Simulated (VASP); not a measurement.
# Al8N in VASP: notebook

The runs below take Al8N through relaxation of the atoms, with PBEsol.

Everything below comes from runs of VASP 6.6.1. Logs are shortened: lines on timing, memory, paths and dates and some standing lists are left out, and cuts for length are marked.

**1. The cell of the first run**

The cell holds a slab with vacuum, 9 atoms: a = 2.836 Å, b = 2.836 Å, c = 35.314 Å, α = 90.00°, β = 90.00°, γ = 120.00°.

**2. Relaxation of the atoms, PBEsol**

The input, INCAR:

```
SYSTEM = Al8N
PREC     = Accurate       ! precision mode
ENCUT    = 520            ! plane-wave cutoff, eV
EDIFF    = 1E-6           ! SCF threshold, eV
ISMEAR   = 0              ! smearing method
SIGMA    = 0.1            ! smearing width, eV
LREAL    = .False.        ! projectors in reciprocal space
LASPH    = .True.         ! aspherical terms in the spheres
NELM     = 100            ! most SCF steps
ALGO     = Normal         ! electronic algorithm
ISIF     = 2              ! what is computed and relaxed
LWAVE    = .False.        ! write WAVECAR
LCHARG   = .False.        ! write CHGCAR
LDIPOL   = .True.       
IDIPOL   = 3            
DIPOL    = 0.5 0.5 0.501
GGA      = PS             ! functional
IBRION   = 2              ! ionic algorithm
NSW      = 90             ! ionic steps
EDIFFG   = -0.03          ! ionic threshold
```

The input, KPOINTS:

```
regular mesh
0
Gamma
  12 12 1
  0 0 0
```

The input, POSCAR:

```
Al8N
1.0
    2.8362844918      0.0000000000      0.0000000000
   -1.4181422459      2.4562944222      0.0000000000
    0.0000000000      0.0000000000     35.3137615486
Al N
8 1
Selective dynamics
Direct
    0.3333333333      0.6666666667      0.2406993655  F F F
    0.0000000000      0.0000000000      0.3066945262  F F F
    0.6666666667      0.3333333333      0.3726896867  F F F
    0.0000000000      0.0000000000      0.4386848473  F F F
    0.3333333333      0.6666666667      0.5041562487  T T T
    0.0000000000      0.0000000000      0.5704373690  T T T
    0.6666666667      0.3333333333      0.6367922388  T T T
    0.0000000000      0.0000000000      0.7041304568  T T T
    0.3333333333      0.6666666667      0.7330143807  T T T
```

Potentials or basis: VASP PAW PBE potentials, release 64 (Al, N).

Started as:

```console
> cat potpaw_PBE.64/Al/POTCAR potpaw_PBE.64/N/POTCAR > POTCAR
> mpirun -np 1 vasp_std > vasp.out
```

OUTCAR:

```text
SYSTEM = Al8N
   PREC = Accurate
   ENCUT = 520
   EDIFF = 1E-6
   ISMEAR = 0
   LREAL = .False.
   LASPH = .True.
   NELM = 100
   ISIF = 2
   GGA = PS
   IBRION = 2
   NSW = 90
   EDIFFG = -0.03

 ion  position               nearest neighbor table
   1  0.333  0.667  0.241-   2 2.85   2 2.85   2 2.85
   2  0.000  0.000  0.307-   3 2.85   3 2.85   3 2.85   1 2.85   1 2.85   1 2.85
   3  0.667  0.333  0.373-   2 2.85   2 2.85   2 2.85   4 2.85   4 2.85   4 2.85
   4  0.000  0.000  0.439-   5 2.83   5 2.83   5 2.83   3 2.85   3 2.85   3 2.85
   5  0.333  0.667  0.504-   4 2.83   4 2.83   4 2.83   6 2.86   6 2.86   6 2.86
   6  0.000  0.000  0.570-   5 2.86   5 2.86   5 2.86   7 2.86   7 2.86   7 2.86
   7  0.667  0.333  0.637-   6 2.86   6 2.86   6 2.86   8 2.89   8 2.89   8 2.89
   8  0.000  0.000  0.704-   9 1.93   9 1.93   9 1.93   7 2.89   7 2.89   7 2.89
   9  0.333  0.667  0.733-   8 1.93   8 1.93   8 1.93

  LATTYP: Found a hexagonal cell.
 ALAT       =     2.8362844918
 C/A-ratio  =    12.4507120674

  Lattice vectors:

 A1 = (   2.8362844918,   0.0000000000,   0.0000000000)
 A2 = (  -1.4181422459,   2.4562944222,   0.0000000000)
 A3 = (   0.0000000000,   0.0000000000,  35.3137615486)

Analysis of symmetry for initial positions (statically):
=====================================================================
 Subroutine PRICEL returns:
 Original cell was already a primitive cell.

 Routine SETGRP: Setting up the symmetry group for a
 hexagonal supercell.

 Subroutine GETGRP returns: Found  6 space group operations
 (whereof  6 operations were pure point group operations)
 out of a pool of 24 trial point group operations.

The static configuration has the point symmetry C_3v.

Analysis of symmetry for dynamics (positions and initial velocities):
=====================================================================
 Subroutine PRICEL returns:
 Original cell was already a primitive cell.

 Routine SETGRP: Setting up the symmetry group for a
 hexagonal supercell.

 Subroutine GETGRP returns: Found  6 space group operations
 (whereof  6 operations were pure point group operations)
 out of a pool of 24 trial point group operations.

The dynamic configuration has the point symmetry C_3v.
[... 159 lines left out ...]
   NGX = 11   NGY = 11   NGZ =131

--------------------------------------- Ionic step        1  -------------------------------------------

 number of electron      28.9999999 magnetization

 Free energy of the ion-electron system (eV)
  ---------------------------------------------------
  ext. energy  EPLUGINS =         0.00000000
  ---------------------------------------------------
  free energy    TOTEN  =       -39.95557204 eV

  energy without entropy =      -39.92546940  energy(sigma->0) =      -39.94052072

------------------------ aborting loop because EDIFF is reached ----------------------------------------

  FORCE on cell =-STRESS in cart. coord.  units (eV):
  Direction    XX          YY          ZZ          XY          YZ          ZX
  --------------------------------------------------------------------------------------
  -------------------------------------------------------------------------------------
  Total        1.5727144      1.5727144     -3.0094609      0.0000000      0.0000000     -0.0000000
  in kB       10.2420353     10.2420353    -19.5986021      0.0000000      0.0000000     -0.0000000
  external PRESSURE =       0.2951561 kB  Pullay stress =       0.0000000 kB
[... 67 lines left out ...]
  FREE ENERGIE OF THE ION-ELECTRON SYSTEM (eV)
  ---------------------------------------------------
  free  energy   TOTEN  =       -40.7735316016 eV

  energy  without entropy=      -40.7499625496  energy(sigma->0) =      -40.76174708

 dipolmoment           0.000000      0.000000     -0.080192 electrons x Angstroem

--------------------------------------- Ionic step        3  -------------------------------------------

 number of electron      28.9999998 magnetization

------------------------ aborting loop because EDIFF is reached ----------------------------------------
[... 32 lines left out ...]
  FREE ENERGIE OF THE ION-ELECTRON SYSTEM (eV)
  ---------------------------------------------------
  free  energy   TOTEN  =       -41.1515488367 eV

  energy  without entropy=      -41.1365880118  energy(sigma->0) =      -41.14406842

[... ionic steps 4 to 19 ...]

--------------------------------------- Ionic step       20  -------------------------------------------

 number of electron      28.9999999 magnetization

------------------------ aborting loop because EDIFF is reached ----------------------------------------
[... 81 lines left out ...]
--------------------------------------- Ionic step       22  -------------------------------------------

 number of electron      28.9999999 magnetization

 dipolmoment           0.000000      0.000000      0.070398 electrons x Angstroem

 Free energy of the ion-electron system (eV)
  ---------------------------------------------------
  ext. energy  EPLUGINS =         0.00000000
  ---------------------------------------------------
  free energy    TOTEN  =       -41.17499141 eV

  energy without entropy =      -41.16402197  energy(sigma->0) =      -41.16950669

 E-fermi :   2.0005     XC(G=0):  -6.1984

 val. band max:        1.9259468703   @ k =   0.2500   0.0833   0.0000
 cond. band min:       2.0163463263   @ k =   0.0833  -0.0000   0.0000
 fundamental gap:      0.0903994560
 Fermi energy:         2.0005234080

 k-point     1 :       0.0000    0.0000    0.0000
  band No.  band energies     occupation
      1     -13.3723      2.00000
      2      -9.1047      2.00000
      3      -8.7300      2.00000
      4      -8.1185      2.00000
      5      -7.2940      2.00000
      6      -6.2533      2.00000
[... 407 lines left out ...]
     18       1.6387      2.00000
     19       1.7583      1.99939

------------------------ aborting loop because EDIFF is reached ----------------------------------------

 vacuum level on the upper side and lower side of the slab       (xc-potential included)         0.888        -0.911

  FORCE on cell =-STRESS in cart. coord.  units (eV):
  Direction    XX          YY          ZZ          XY          YZ          ZX
  --------------------------------------------------------------------------------------
  -------------------------------------------------------------------------------------
  Total       10.9274110     10.9274110      0.1972040      0.0000000      0.0000000      0.0000000
  in kB       71.1629051     71.1629051      1.2842578      0.0000000      0.0000000      0.0000000
  external PRESSURE =      47.8700227 kB  Pullay stress =       0.0000000 kB
[... 24 lines left out ...]
  FREE ENERGIE OF THE ION-ELECTRON SYSTEM (eV)
  ---------------------------------------------------
  free  energy   TOTEN  =       -41.1749914100 eV

  energy  without entropy=      -41.1640219678  energy(sigma->0) =      -41.16950669

 reached required accuracy - stopping structural energy minimisation

 vacuum level on the upper side and lower side of the slab         7.949         6.125
```

Wall time 42 min (1 thread of Intel Xeon Platinum 8259CL at 2.50GHz (Skylake/Cascade Lake), shared host); peak memory 0.45 GiB.

Results:

* Free energy: -41.1750 eV
* Energy gained by relaxing: 135.5 meV/atom
* Ionic steps: 22

Step by step:
| step | energy change (eV) | largest force on free atoms (eV/Å) | pressure (GPa) |
| --- | --- | --- | --- |
| 1 | 0.0000 | 3.3224 | 0.03 |
| 2 | -0.8180 | 2.0811 | 2.05 |
| 3 | -1.1960 | 0.2154 | 4.57 |
| 4 | -1.1983 | 0.1212 | 4.74 |
| 5 | -1.1986 | 0.1049 | 4.82 |
| 6 | -1.2006 | 0.0922 | 4.82 |
| 7 | -1.2052 | 0.0790 | 4.82 |
| 8 | -1.2092 | 0.1374 | 4.84 |
| 9 | -1.2116 | 0.0608 | 4.89 |
| 10 | -1.2126 | 0.0596 | 4.95 |
| 11 | -1.2133 | 0.0373 | 4.96 |
| 12 | -1.2135 | 0.0438 | 4.97 |
| 13 | -1.2135 | 0.0450 | 4.97 |
| 14 | -1.2140 | 0.0395 | 4.94 |
| 15 | -1.2150 | 0.0481 | 4.86 |
| 16 | -1.2151 | 0.1024 | 4.70 |
| 17 | -1.2153 | 0.0755 | 4.77 |
| 18 | -1.2156 | 0.0724 | 4.77 |
| 19 | -1.2164 | 0.0615 | 4.77 |
| 20 | -1.2177 | 0.0413 | 4.77 |
| 21 | -1.2187 | 0.0580 | 4.78 |
| 22 | -1.2194 | 0.0273 | 4.79 |

Final structure:
```
CELL_PARAMETERS angstrom
2.83628 0.00000 0.00000
-1.41814 2.45629 0.00000
0.00000 0.00000 35.31376
ATOMIC_POSITIONS crystal
Al 0.33333 0.66667 0.24070
Al 0.00000 0.00000 0.30669
Al 0.66667 0.33333 0.37269
Al 0.00000 0.00000 0.43868
Al 0.33333 0.66667 0.50427
Al 0.00000 0.00000 0.56957
Al 0.66667 0.33333 0.63600
Al 0.00000 0.00000 0.72255
N 0.33333 0.66667 0.73081
```

Levels at points of the mesh, in eV from the Fermi level:
```csv
k point,band 12,band 13,band 14,band 15,band 16,band 17
"(0.00, 0.00, 0.00)",-1.03,-1.03,-0.15,1.58,3.13,4.16
"(0.50, 0.00, 0.00)",-2.31,-1.81,-1.49,-1.03,-0.85,0.35
```

Caveat: the highest band isn't always empty, so the run may have too few bands; the PAW data sets were made with another functional, which shifts forces and pressure a little.

**3. Relaxation of the atoms, PBEsol**

The input, INCAR:

```
ALGO = Fast ; DIPOL = 0.5 0.5 0.504
EDIFF = 1E-6 ; EDIFFG = -0.03
ENCUT = 520 ; GGA = PS
IBRION = 2 ; IDIPOL = 3
ISIF = 2 ; ISMEAR = 0
LASPH = T ; LCHARG = F
LDIPOL = T ; LREAL = F
LWAVE = F ; NELM = 60
NSW = 90 ; PREC = Accurate
SIGMA = 0.1
```

The input, KPOINTS:

```
k-points
0
Gamma
  12 12 1
```

Changes to POSCAR since step 2:

```diff
@@ -17,2 +17,2 @@
     0.0000000000      0.0000000000      0.7041304568  T T T
-    0.3333333333      0.6666666667      0.7330143807  T T T
+    0.0000000000      0.0000000000      0.7585001959  T T T
```

Potentials or basis: VASP PAW PBE potentials, release 64 (Al, N).

Started as:

```console
> cat potpaw_PBE.64/Al/POTCAR potpaw_PBE.64/N/POTCAR > POTCAR
> mpirun -np 1 vasp_std > vasp.out
```

OUTCAR:

```text
EDIFF = 1E-6
   EDIFFG = -0.03
   ENCUT = 520
   GGA = PS
   IBRION = 2
   ISIF = 2
   ISMEAR = 0
   LASPH = T
   LREAL = F
   NELM = 60
   NSW = 90
   PREC = Accurate

 ion  position               nearest neighbor table
   1  0.333  0.667  0.241-   2 2.85   2 2.85   2 2.85
   2  0.000  0.000  0.307-   3 2.85   3 2.85   3 2.85   1 2.85   1 2.85   1 2.85
   3  0.667  0.333  0.373-   2 2.85   2 2.85   2 2.85   4 2.85   4 2.85   4 2.85
   4  0.000  0.000  0.439-   5 2.83   5 2.83   5 2.83   3 2.85   3 2.85   3 2.85
   5  0.333  0.667  0.504-   4 2.83   4 2.83   4 2.83   6 2.86   6 2.86   6 2.86
   6  0.000  0.000  0.570-   5 2.86   5 2.86   5 2.86   7 2.86   7 2.86   7 2.86
   7  0.667  0.333  0.637-   6 2.86   6 2.86   6 2.86   8 2.89   8 2.89   8 2.89
   8  0.000  0.000  0.704-   9 1.92   7 2.89   7 2.89   7 2.89
   9  0.000  0.000  0.759-   8 1.92

  LATTYP: Found a hexagonal cell.
[... 439 lines left out ...]
 E-fermi :   1.5285     XC(G=0):  -6.3065

 val. band max:        1.5118750287   @ k =   0.3333   0.1667   0.0000
 cond. band min:       1.5339638467   @ k =   0.3333   0.2500   0.0000
 fundamental gap:      0.0220888180
 Fermi energy:         1.5285048537

 k-point     1 :       0.0000    0.0000    0.0000
  band No.  band energies     occupation
      1     -12.4128      2.00000
      2      -9.6515      2.00000
      3      -9.3322      2.00000
      4      -8.8423      2.00000
      5      -8.1138      2.00000
      6      -7.2304      2.00000
[... 407 lines left out ...]
     18       0.7227      2.00000
     19       1.0884      2.00000

------------------------ aborting loop because EDIFF is reached ----------------------------------------

 vacuum level on the upper side and lower side of the slab       (xc-potential included)         2.099        -2.317

  FORCE on cell =-STRESS in cart. coord.  units (eV):
  Direction    XX          YY          ZZ          XY          YZ          ZX
  --------------------------------------------------------------------------------------
  -------------------------------------------------------------------------------------
  Total       -0.8967370     -0.8967370     -0.7211554      0.0000000      0.0000000     -0.0000000
  in kB       -5.8398468     -5.8398468     -4.6964020      0.0000000      0.0000000     -0.0000000
  external PRESSURE =      -5.4586986 kB  Pullay stress =       0.0000000 kB
[... 24 lines left out ...]
  FREE ENERGIE OF THE ION-ELECTRON SYSTEM (eV)
  ---------------------------------------------------
  free  energy   TOTEN  =       -36.9091191095 eV

  energy  without entropy=      -36.8839152151  energy(sigma->0) =      -36.89651716

 reached required accuracy - stopping structural energy minimisation

 vacuum level on the upper side and lower side of the slab         9.934         5.451
```

CONTCAR:

```text
Al8N
   1.00000000000000
     2.8362844917999999    0.0000000000000000    0.0000000000000000
    -1.4181422458999999    2.4562944222000000    0.0000000000000000
     0.0000000000000000    0.0000000000000000   35.3137615485999987
  Al              N
     8     1
Selective dynamics
Direct
     0.3333333332999970    0.6666666667000030    0.2406993654999994   F   F   F
     0.0000000000000000    0.0000000000000000    0.3066945261999976   F   F   F
     0.6666666667000030    0.3333333332999970    0.3726896866999994   F   F   F
     0.0000000000000000    0.0000000000000000    0.4386848473000029   F   F   F
     0.3333333332999970    0.6666666667000030    0.5037267939617166   T   T   T
     0.0000000000000000    0.0000000000000000    0.5694318403968972   T   T   T
     0.6666666667000030    0.3333333332999970    0.6346695903141295   T   T   T
     0.0000000000000000    0.0000000000000000    0.6984188980772600   T   T   T
     0.0000000000000000    0.0000000000000000    0.7502406492681405   T   T   T

  0.00000000E+00  0.00000000E+00  0.00000000E+00
  0.00000000E+00  0.00000000E+00  0.00000000E+00
  0.00000000E+00  0.00000000E+00  0.00000000E+00
  0.00000000E+00  0.00000000E+00  0.00000000E+00
  0.00000000E+00  0.00000000E+00  0.00000000E+00
  0.00000000E+00  0.00000000E+00  0.00000000E+00
  0.00000000E+00  0.00000000E+00  0.00000000E+00
  0.00000000E+00  0.00000000E+00  0.00000000E+00
  0.00000000E+00  0.00000000E+00  0.00000000E+00
```

Wall time 70 min (1 thread of Oxide Virtual Turin-like, shared host); peak memory 0.41 GiB.

What came out:

* Free energy: -36.9091 eV
* Energy gained by relaxing: 9.9 meV/atom
* Ionic steps: 26

Step by step:
```
step  energy change (eV)  largest force on free atoms (eV/Å)  pressure (GPa)
   1              0.0000                              1.2191           -1.60
   2             -0.0465                              0.5921           -1.00
   3             -0.0499                              0.2516           -1.15
   4             -0.0558                              0.2088           -1.13
   5             -0.0662                              0.1476           -1.05
   6             -0.0671                              0.1854           -1.01
   7             -0.0711                              0.1194           -0.99
   8             -0.0747                              0.1213           -0.93
   9             -0.0752                              0.2865           -0.80
  10             -0.0759                              0.1399           -0.86
  11             -0.0775                              0.0848           -0.87
  12             -0.0781                              0.0784           -0.88
  13             -0.0788                              0.0580           -0.86
  14             -0.0797                              0.0995           -0.81
  15             -0.0802                              0.1004           -0.81
  16             -0.0810                              0.1201           -0.83
  17             -0.0811                              0.1586           -0.83
  18             -0.0813                              0.1585           -0.83
  19             -0.0819                              0.1575           -0.81
  20             -0.0831                              0.1553           -0.79
  21             -0.0851                              0.1527           -0.73
  22             -0.0872                              0.1764           -0.61
  23             -0.0885                              0.0758           -0.52
  24             -0.0885                              0.0802           -0.53
  25             -0.0890                              0.0520           -0.53
  26             -0.0893                              0.0284           -0.55
```

Final structure:
```
Al N
1.0
     2.83628    0.00000    0.00000
    -1.41814    2.45629    0.00000
     0.00000    0.00000   35.31376
Al N
8 1
Direct
  0.33333 0.66667 0.24070
  0.00000 0.00000 0.30669
  0.66667 0.33333 0.37269
  0.00000 0.00000 0.43868
  0.33333 0.66667 0.50373
  0.00000 0.00000 0.56943
  0.66667 0.33333 0.63467
  0.00000 0.00000 0.69842
  0.00000 0.00000 0.75024
```

Caveat: the highest band isn't always empty, so the run may have too few bands; the PAW data sets were made with another functional, which shifts forces and pressure a little.

A closer look at the VASP input:

There is a warning in the output of one of the VASP runs behind these results (Al8N, PBEsol, 12×12×1 mesh):

```
Your highest band is occupied at some k-points! Unless you are
performing a calculation for an insulator or semiconductor, without
unoccupied bands, you have included TOO FEW BANDS!! Please increase
the parameter NBANDS in file INCAR to ensure that the highest band
is unoccupied at all k-points. It is always recommended to include
a few unoccupied bands to accelerate the convergence of
molecular-dynamics runs (even for insulators or semiconductors),
since the presence of unoccupied bands improves wavefunction
prediction and helps to suppress 'band-crossings'.
```

With 19 bands the highest one wasn't always empty. A run without an empty band can't tell whether further states should be occupied, and if they should, its results are off.

The run was repeated with this line in the INCAR, and nothing else changed:

```
NBANDS = 27
```

The warning no longer appears.

|  | first run | second run |
| --- | --- | --- |
| energy per atom, σ → 0 (eV) | -4.0996 | -4.1006 |
| pressure (GPa) | -0.55 | -0.49 |

Here the changes are small in absolute terms, which could only be known by checking.

Both runs used VASP 6.6.1, the later one in a build with local bug fixes. The second took 35 min on one core of an Intel Xeon 6975P-C, on a shared host.
